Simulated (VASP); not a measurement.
# TiTe2 in VASP: settings compared

Aim: see how the results for TiTe2 move with the level of theory and the settings. Levels: PBEsol, LDA, PBE. Tasks: work function.

Program: VASP 6.6.1. These are calculated values, not measurements. Logs are shortened: lines on timing, memory, paths and dates and some standing lists are left out, and cuts for length are marked.

## 1. The slab as given

The cell holds a slab with vacuum, 6 atoms: a = 3.777 Å, b = 3.777 Å, c = 25.913 Å, α = 90.00°, β = 90.00°, γ = 120.00°.

## 2. Work function, PBEsol

Input file INCAR:

```
ALGO = Normal
DIPOL = 0.5 0.5 0.500
EDIFF = 1E-6
ENCUT = 250
GGA = PS
IDIPOL = 3
ISIF = 2
ISMEAR = 1
KPAR = 8
LASPH = True
LCHARG = True
LDIPOL = True
LREAL = False
LVACPOTAV = True
LVHAR = True
LWAVE = False
NELM = 100
PREC = Accurate
SIGMA = 0.1
```

Input file KPOINTS:

```
k-points
0
Gamma
  10 10 1
```

Input file POSCAR:

```
TiTe2                                   
1.0
    3.7770000000      0.0000000000      0.0000000000
   -1.8885000000      3.2709779500      0.0000000000
    0.0000000000      0.0000000000     25.9133488000
  Te              Ti            
     4     2
Direct
     0.3333333332999970    0.6666666667000030    0.3108344155518992
     0.6666666667000030    0.3333333332999970    0.4418245483520908
     0.3333333332999970    0.6666666667000030    0.5581754516479093
     0.6666666667000030    0.3333333332999970    0.6891655844481008
     0.0000000000000000    0.0000000000000000    0.3767706656962329
     0.0000000000000000    0.0000000000000000    0.6232293343037670
```

Potentials or basis: VASP PAW PBE potentials, release 64 (Te, Ti_sv).

Launch:

```console
$ cat potpaw_PBE.64/Te/POTCAR potpaw_PBE.64/Ti_sv/POTCAR > POTCAR
$ mpirun -np 8 vasp_std > vasp.out
```

OUTCAR:

```text
EDIFF = 1E-6
   ENCUT = 250
   GGA = PS
   ISIF = 2
   ISMEAR = 1
   LASPH = True
   LREAL = False
   NELM = 100
   PREC = Accurate

 ion  position               nearest neighbor table
   1  0.333  0.667  0.311-   5 2.77   5 2.77   5 2.77
   2  0.667  0.333  0.442-   5 2.76   5 2.76   5 2.76
   3  0.333  0.667  0.558-   6 2.76   6 2.76   6 2.76
   4  0.667  0.333  0.689-   6 2.77   6 2.77   6 2.77
   5  0.000  0.000  0.377-   2 2.76   2 2.76   2 2.76   1 2.77   1 2.77   1 2.77
   6  0.000  0.000  0.623-   3 2.76   3 2.76   3 2.76   4 2.77   4 2.77   4 2.77

  LATTYP: Found a hexagonal cell.
 ALAT       =     3.7770000000
 C/A-ratio  =     6.8608283823

  Lattice vectors:

 A1 = (   3.7770000000,   0.0000000000,   0.0000000000)
 A2 = (  -1.8885000000,   3.2709779500,   0.0000000000)
 A3 = (   0.0000000000,   0.0000000000,  25.9133488000)

Analysis of symmetry for initial positions (statically):
=====================================================================
 Subroutine PRICEL returns:
 Original cell was already a primitive cell.

 Routine SETGRP: Setting up the symmetry group for a
 hexagonal supercell.

 Subroutine GETGRP returns: Found 12 space group operations
 (whereof 12 operations were pure point group operations)
 out of a pool of 24 trial point group operations.

The static configuration has the point symmetry D_3d.

Analysis of symmetry for dynamics (positions and initial velocities):
=====================================================================
 Subroutine PRICEL returns:
 Original cell was already a primitive cell.

 Routine SETGRP: Setting up the symmetry group for a
 hexagonal supercell.

 Subroutine GETGRP returns: Found 12 space group operations
 (whereof 12 operations were pure point group operations)
 out of a pool of 24 trial point group operations.

The dynamic configuration has the point symmetry D_3d.

 Subroutine INISYM returns: Found 12 space group operations
 (whereof 12 operations are pure point group operations),
 and found     1 'primitive' translations

----------------------------------------------------------------------------------------

                                     Primitive cell

  volume of cell :     320.1460

  direct lattice vectors                    reciprocal lattice vectors
[... 89 lines left out ...]
   NFREE  =      0    steps in history (QN), initial steepest desc. (CG)
   ISIF   =      2    stress and relaxation
   ISYM   =      2    0-nonsym 1-usesym 2-fastsym
   POTIM  = 0.5000    time-step for ionic-motion
   TEBEG  =    0.0;   TEEND  =   0.0 temperature during run
   PSTRESS=    0.0 pullay stress
   NELECT =      48.0000    total number of electrons
   NUPDOWN=      -1.0000    fix difference up-down
   EMIN   =  10.00;   EMAX   =-10.00  energy-range for DOS
   EFERMI =   0.00;   METHOD = LEGACY
   ISMEAR =     1;   SIGMA  =   0.10  broadening in eV -4-tet -1-fermi 0-gaus
   EFERMI_NEDOS =   21; number of points for ismear=-14 and -15
   IALGO  =     38    algorithm
   IMIX   =      4    mixing-type and parameters
     AMIX     =   0.40;   BMIX     =  1.00
     AMIX_MAG =   1.60;   BMIX_MAG =  1.00
  volume/ion in A,a.u.               =      53.36       360.08
  Fermi-wavevector in a.u.,A,eV,Ry     =   0.869706  1.643506 10.291294  0.756389
  Thomas-Fermi vector in A             =   1.988567
   LORBIT       =      0    0 simple, 1 ext, 2 COOP (PROOUT), +10 PAW based schemes
   GGA     = PS    functional components
   LHFCALC =     F    Hartree Fock is set to
   AEXX    =    0.0000 exact exchange contribution
   IVDW    =     0    specifies the selected vdW correction
   LEPSILON=     F    determine dielectric tensor
   LRPA    =     F    only Hartree local field effects (RPA)
 non-spin polarized calculation
 Methfessel and Paxton  Order N= 1 SIGMA  =   0.10
  energy-cutoff  :      250.00
  volume of cell :      320.15
 maximum number of plane-waves:      2919
 NGX is ok and might be reduce to    20
   NGX =  9   NGY =  9   NGZ = 67

 number of electron      47.9999934 magnetization

 dipolmoment           0.000000      0.000000     -0.000000 electrons x Angstroem

 Free energy of the ion-electron system (eV)
  ---------------------------------------------------
  entropy T*S    EENTRO =        -0.00234757
  ext. energy  EPLUGINS =         0.00000000
  ---------------------------------------------------
  free energy    TOTEN  =       -34.83770690 eV

  energy without entropy =      -34.83535933  energy(sigma->0) =      -34.83692438

 E-fermi :   0.8292     XC(G=0):  -5.4314

 val. band max:        0.7102909853   @ k =   0.4000   0.0000   0.0000
 cond. band min:       0.8339114417   @ k =   0.1000   0.0000   0.0000
 fundamental gap:      0.1236204564
 Fermi energy:         0.8291669743

 k-point     1 :       0.0000    0.0000    0.0000
  band No.  band energies     occupation
      1     -56.4187      2.00000
      2     -56.4185      2.00000
      3     -32.7827      2.00000
      4     -32.7827      2.00000
      5     -32.7827      2.00000
      6     -32.7827      2.00000
[... 423 lines left out ...]
     27       1.8807     -0.00000
     28       2.0390     -0.00000

------------------------ aborting loop because EDIFF is reached ----------------------------------------

  FORCE on cell =-STRESS in cart. coord.  units (eV):
  Direction    XX          YY          ZZ          XY          YZ          ZX
  --------------------------------------------------------------------------------------
  -------------------------------------------------------------------------------------
  Total       -3.4349538     -3.4349538     -1.0543404     -0.0000000      0.0000000      0.0000000
  in kB      -17.1902954    -17.1902954     -5.2764679     -0.0000000      0.0000000      0.0000000
  external PRESSURE =     -13.2190196 kB  Pullay stress =       0.0000000 kB

 VOLUME and BASIS-vectors are now :
 -----------------------------------------------------------------------------
  energy-cutoff  :      250.00
  volume of cell :      320.15
      direct lattice vectors                 reciprocal lattice vectors
     3.777000000  0.000000000  0.000000000     0.264760392  0.152859484  0.000000000
    -1.888500000  3.270977950  0.000000000     0.000000000  0.305718967  0.000000000
     0.000000000  0.000000000 25.913348800     0.000000000  0.000000000  0.038590149

 POSITION                                       TOTAL-FORCE (eV/Angst)
 -----------------------------------------------------------------------------------
     -0.00000      2.18065      8.05476        -0.000000     -0.000000     -0.012990
      1.88850      1.09033     11.44915        -0.000000      0.000000      0.012049
     -0.00000      2.18065     14.46420        -0.000000     -0.000000     -0.012049
      1.88850      1.09033     17.85859         0.000000      0.000000      0.012990
      0.00000      0.00000      9.76339         0.000000      0.000000      0.009472
      0.00000      0.00000     16.14996        -0.000000     -0.000000     -0.009472
 -----------------------------------------------------------------------------------
    total drift:                                0.000000      0.000000      0.000000

  FREE ENERGIE OF THE ION-ELECTRON SYSTEM (eV)
  ---------------------------------------------------
  free  energy   TOTEN  =       -34.8377069001 eV

  energy  without entropy=      -34.8353593273  energy(sigma->0) =      -34.83692438

 vacuum level on the upper side and lower side of the slab         5.841         5.841
```

stdout:

```text
POSCAR found type information on POSCAR TeTi
 POSCAR found :  2 types and       6 ions
 scaLAPACK will be used
 -----------------------------------------------------------------------------
[... 42 lines left out ...]
|     Did not find any points to average over, which means that no vacuum     |
|     field-free region was found. Please increase the size of  your cell     |
|     in the dimension of the dipole correction to obtain accurate            |
|     workfunction values.                                                    |
|                                                                             |
 -----------------------------------------------------------------------------
```

Run time: 18 s. Hardware: 8 MPI ranks of Intel Xeon 6975P-C (Granite Rapids), shared host; peak memory 0.25 GiB.

The run converged, but a check on its numbers failed (symmetry, net force, bounds or a known fault of this set-up), so they aren't taken as properties of the slab.

Caveat: the cutoff lies under the usual one of these potentials, so the numbers hold a large basis-set error; the PAW data sets were made with another functional, which shifts forces and pressure a little.

[end of part 1 of 2]

Refining the calculation:

A setting needs another look in the VASP run above. ENCUT = 250 eV lies below the default cutoff (ENMAX) of the Ti_sv potential. An incomplete basis shows most in the stress, where it acts as a false pressure (Pulay stress), and so also in a relaxed cell. The usual choice for stresses is about 1.3 times the largest ENMAX.

The run was repeated with this line in the INCAR, and nothing else changed:

```
ENCUT = 360
```

|  | first run | second run |
| --- | --- | --- |
| pressure (GPa) | -1.32 | -0.90 |
| largest force on an atom (eV/Å) | 0.013 | 0.009 |

With the change the pressure rises by 0.42 GPa. As far as this setting goes, the second run's values are the better ones. The other settings and the input cell are as before, and weren't tested.

Both runs used VASP 6.6.1, the later one in a build with local bug fixes that don't change this comparison. The second took 67 s on one core of an Intel Xeon 6975P-C, on a shared host.
